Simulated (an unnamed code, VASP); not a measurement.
# Cross-check of Te2Mo between VASP and the unnamed code, part 2 of 2

Wanted: the spread between two codes on one cell, functional and k mesh. Of the first pair: The structure shown is the end of the unnamed-code relaxation below.

VASP 6.6.1 and the unnamed code.

So far. Step 4 (Comparison): The largest component of a force difference here is 32 meV/Å. A gap on the mesh is an upper bound, since the band edges may lie between its points. Where the cell holds vacuum, a pressure given here is an average over it and none of the material.

### Step 5. The unnamed code: relaxation, PBEsol

Level of this step: the unnamed code beside VASP: Kohn-Sham DFT, plane waves, PBEsol (unnamed code).

The two programs are compared at the cell with which this relaxation starts, whose forces are those of its first step.

The structure compared here is the start of the unnamed-code relaxation; VASP solves that cell, so the two are compared at the walk's first step.

The input, input.yaml:

```yaml
crystal:
  lattice:
    - [3.53, 0.0, 0.0]
    - [-1.765, 3.05707, 0.0]
    - [0.0, 0.0, 20.0]
  atoms:
    - { symbol: Mo, position: [0.333333, 0.666667, 0.5] }
    - { symbol: Te, position: [0.666667, 0.333333, 0.59] }
    - { symbol: Te, position: [0.666667, 0.333333, 0.41] }
  periodic: [true, true, false]
kpoints:
  mp_grid: { grid: [9, 9, 1] }
hamiltonian:
  xc: pbesol
  pseudopotentials: { kind: paw, paw: { folder: soft_1 }, xc_functional: pbe }
scf:
  occupations: { method: gaussian, width: 0.02 }
output:
  forces: true
  stress: true
  eigenvalues: true
  write_density: true
  write_potential: true
  elf: true
  volumetric_format: npy
relax:
  adjacent_minimum: "off"
  f_tol: 0.005
  max_steps: 80
  cell: { stress_2d_tol: 0.02 }
```

Run with:

```bash
dft run input.yaml --threads 4 --pin off --max-ram 16384MiB --backend cpu --events-out ev --progress --plain --runs-dir out
```

Numbers of over 12 decimals in the logs are rounded to 6 here.

What it wrote:

```text
[...]
° read free of the cell's end (the report's vacuum.weakly_bound_levels)
--- Relaxed structure (5 steps of the walk, 5 accepted, 1 SCFs on fresh bases) ---
[...]
cell:  # Å, volume = 327.1795 Å³
    - [3.490976, 0.0, 0]
    - [-1.745488, 3.023274, 0]
    - [0, 0, 31.0]
  atoms:
    - { symbol: Mo, position: [0.333333, 0.666667, 0.322581] }
    - { symbol: Te, position: [0.666667, 0.333333, 0.380754] }
    - { symbol: Te, position: [0.666667, 0.333333, 0.264408] }
[key lines of the parts left out:]
SCF converged after 8 iterations
Free energy (F): -18701.485408 eV
Fermi energy:    -4.324562 eV
P = ½ c Tr σ = 0.0010 N/m
```

Wall time 27 s (4 threads of Arm Neoverse V1, shared host); peak memory 0.63 GiB.

### Step 6. VASP: single point, PBEsol, start cell, pair 2

The same cell, functional, mesh and smearing now go to VASP, with its own data sets.

The input, INCAR:

```
SYSTEM = Te2Mo
PREC = Accurate
ENCUT = 400
EDIFF = 1E-06
NELM = 120
ISMEAR = 0
SIGMA = 0.02
LREAL = .FALSE.
ALGO = Normal
GGA = PS
NBANDS = 19
LASPH = .TRUE.
LORBIT = 11
LWAVE = .FALSE.
LCHARG = .FALSE.
ISIF = 2
LDIPOL = .TRUE.
IDIPOL = 3
DIPOL = 0.5 0.5 0.323
LVHAR = .TRUE.
GGA_COMPAT = .FALSE.
EFERMI = MIDGAP
NELMDL = -8
KPAR = 2
```

The input, POSCAR:

```
Te2Mo
1.0
    3.5300000000      0.0000000000      0.0000000000
   -1.7650000000      3.0570700000      0.0000000000
    0.0000000000      0.0000000000     31.0000000000
Mo Te
1 2
Direct
    0.3333333879      0.6666667757      0.3225806452
    0.6666666121      0.3333332243      0.3806451613
    0.6666666121      0.3333332243      0.2645161290
```

The input, KPOINTS:

```
Automatic mesh
0
Gamma
9 9 1
0 0 0
```

Potentials, in the order of the species: Mo_sv and Te (PBE family, release 64).

Run with:

```bash
mpirun -np 2 vasp_std
```

What it wrote:

```text
[banner, memory and clock lines left out]
running    2 mpi-ranks, on    1 nodes
[...]
[... a notice as in an earlier step ...]

 LDA part: xc-table for (Slater+PW92), standard interpolation
 POSCAR, INCAR and KPOINTS ok, starting setup
[...]
entering main loop
       N       E                     dE             d eps       ncg     rms          rms(c)
DAV:   1     0.117835607854E+03    0.11784E+03   -0.11040E+04   648   0.807E+02
DAV:   2    -0.100671582773E+02   -0.12790E+03   -0.12588E+03   646   0.179E+02
DAV:   3    -0.201754026121E+02   -0.10108E+02   -0.10031E+02   642   0.445E+01
DAV:   4    -0.203841757586E+02   -0.20877E+00   -0.20829E+00   669   0.660E+00
[...]
DAV:  24    -0.196036428807E+02   -0.23539E-05   -0.40753E-08   346   0.945E-04    0.350E-04
DAV:  25    -0.196036443604E+02   -0.14797E-05   -0.20599E-08   342   0.452E-04    0.205E-04
DAV:  26    -0.196036452962E+02   -0.93579E-06   -0.86417E-09   310   0.282E-04
   1 F= -.19603645E+02 E0= -.19603645E+02  d E =0.000000E+00
```

From OUTCAR (step 6):

```text
  Total       -1.0533692     -1.0533694     -0.5650797      0.0000000      0.0000000      0.0000000
  in kB       -5.0448634     -5.0448645     -2.7063160      0.0000000      0.0000000      0.0000000
  external PRESSURE =      -4.2653480 kB  Pullay stress =       0.0000000 kB

 POSITION                                       TOTAL-FORCE (eV/Angst)
 -----------------------------------------------------------------------------------
      0.00000      2.03805     10.00000         0.000000      0.000000      0.000000
      1.76500      1.01902     11.80000        -0.000000     -0.000000     -0.128712
      1.76500      1.01902      8.20000        -0.000000     -0.000000      0.128712
 -----------------------------------------------------------------------------------
    total drift:                               -0.000000     -0.000453      0.000072

  FREE ENERGIE OF THE ION-ELECTRON SYSTEM (eV)
  ---------------------------------------------------
  free  energy   TOTEN  =       -19.6036452962 eV

  energy  without entropy=      -19.6036452962  energy(sigma->0) =      -19.60364530

[... 1 part as in an earlier step ...]

[... 2 further parts left out ...]
[key lines of the parts left out:]
E-fermi :  -1.5343
```

The run ends at a pressure of -0.43 GPa, with forces up to 0.13 eV/Å.

### Step 7. Side by side

What differs besides the data sets and the points named for the pairs above, as far as they apply: the data sets hold 46 valence electrons in the unnamed code (on its PAW soft_1 files) and 26 in VASP; the unnamed code takes its cutoff from its data sets, VASP runs at 400 eV. Total energies have different zeros and are not compared.

Forces (eV/Å; atoms numbered as in POSCAR):

```
atom       unnamed x, y, z          VASP x, y, z
 Mo1   0.000, 0.000, 0.000   0.000, 0.000, 0.000
 Te2  0.000, 0.000, -0.159  0.000, 0.000, -0.129
 Te3   0.000, 0.000, 0.159   0.000, 0.000, 0.129
```

The forces differ by 14 meV/Å r.m.s., which is 23.6 % of the r.m.s. force of 0.061 eV/Å (both taken over all components). Where the cell holds vacuum, a pressure given here is an average over it and none of the material.

### Step 8. The unnamed code: relaxation, PBEsol

This run makes the geometry at which the two programs are then compared.

The structure compared here is the end of the unnamed-code relaxation.

This is the run of step 5 again, met here at its other cell.

### Step 9. VASP: single point, PBEsol, relaxed cell, pair 3

The same cell, functional, mesh and smearing now go to VASP, with its own data sets.

INCAR is that of step 6.

The input, POSCAR:

```
Te2Mo
1.0
    3.4909760873      0.0000000000      0.0000000000
   -1.7454880436      3.0232739756      0.0000000000
    0.0000000000      0.0000000000     31.0000000000
Mo Te
1 2
Direct
    0.3333333333      0.6666666667      0.3225806452
    0.6666666667      0.3333333333      0.3807536595
    0.6666666667      0.3333333333      0.2644076308
```

KPOINTS is that of step 6.

Run with:

```bash
mpirun -np 2 vasp_std
```

What it wrote:

```text
[... set-up lines as in an earlier step ...]
 entering main loop
       N       E                     dE             d eps       ncg     rms          rms(c)
DAV:   1     0.115200133923E+03    0.11520E+03   -0.11136E+04   648   0.813E+02
[... 25 cycles as in an earlier step ...]
   1 F= -.19613380E+02 E0= -.19613380E+02  d E =0.000000E+00
```

From OUTCAR (step 9):

```text
[... 6 parts as in an earlier step ...]

[... 1 further part left out ...]
[key lines of the parts left out:]
E-fermi :  -1.4083
```

The run ends at a pressure of -0.01 GPa, with forces up to 0.033 eV/Å.

### Step 10. Comparison

What differs besides the data sets and the points named for the pairs above, as far as they apply: the data sets hold 46 valence electrons in the unnamed code (on its PAW soft_1 files) and 26 in VASP. Total energies have different zeros and are not compared.

Both answers:

```csv
quantity,unnamed code,VASP,difference
gap on the k mesh (eV),1.203,1.202,+0.001
```

The largest component of a force difference here is 32 meV/Å. A gap on the mesh is an upper bound, since the band edges may lie between its points. Where the cell holds vacuum, a pressure given here is an average over it and none of the material.

### Step 11. What came out

```json
{
 "r.m.s. force difference (single point, PBEsol, relaxed cell, pair 1)": "15 meV/Å",
 "r.m.s. force difference (single point, PBEsol, start cell, pair 2)": "14 meV/Å",
 "r.m.s. force difference (single point, PBEsol, relaxed cell, pair 3)": "15 meV/Å"
}
```

In words: The r.m.s. force difference is 15 meV/Å (single point, PBEsol, relaxed cell, pair 1), beyond the 12 meV/Å picked in this series as the mark of a large difference. The data sets hold unlike numbers of valence electrons (46 in the unnamed code and 26 in VASP), so part of the differences may come from the potentials. What causes the difference of the single point, PBEsol, relaxed cell, pair 1 pair stays open here. What causes the difference of the single point, PBEsol, start cell, pair 2 pair stays open here. What causes the difference of the single point, PBEsol, relaxed cell, pair 3 pair stays open here. Pairs 1 and 3 hold one cell, so they aren't independent. 3 further pairs of this series are not shown here. How closely two codes agree says nothing of how well the functional describes the real material.

[Lines on the potential files, build, host, timing and source positions are cut from VASP's logs without a mark.]

[Logs are printed without paths, hosts, clocks, repeated set-up lines and the standing remarks that a program may print on its own settings, such as how far it seeks lower states.]

[Hosts, paths, dates, database ids (printed as entryN), source tags and the programs' standing remarks are cut or masked in the printed files.]

[VASP runs that did not converge can be left out without a line of their own.]
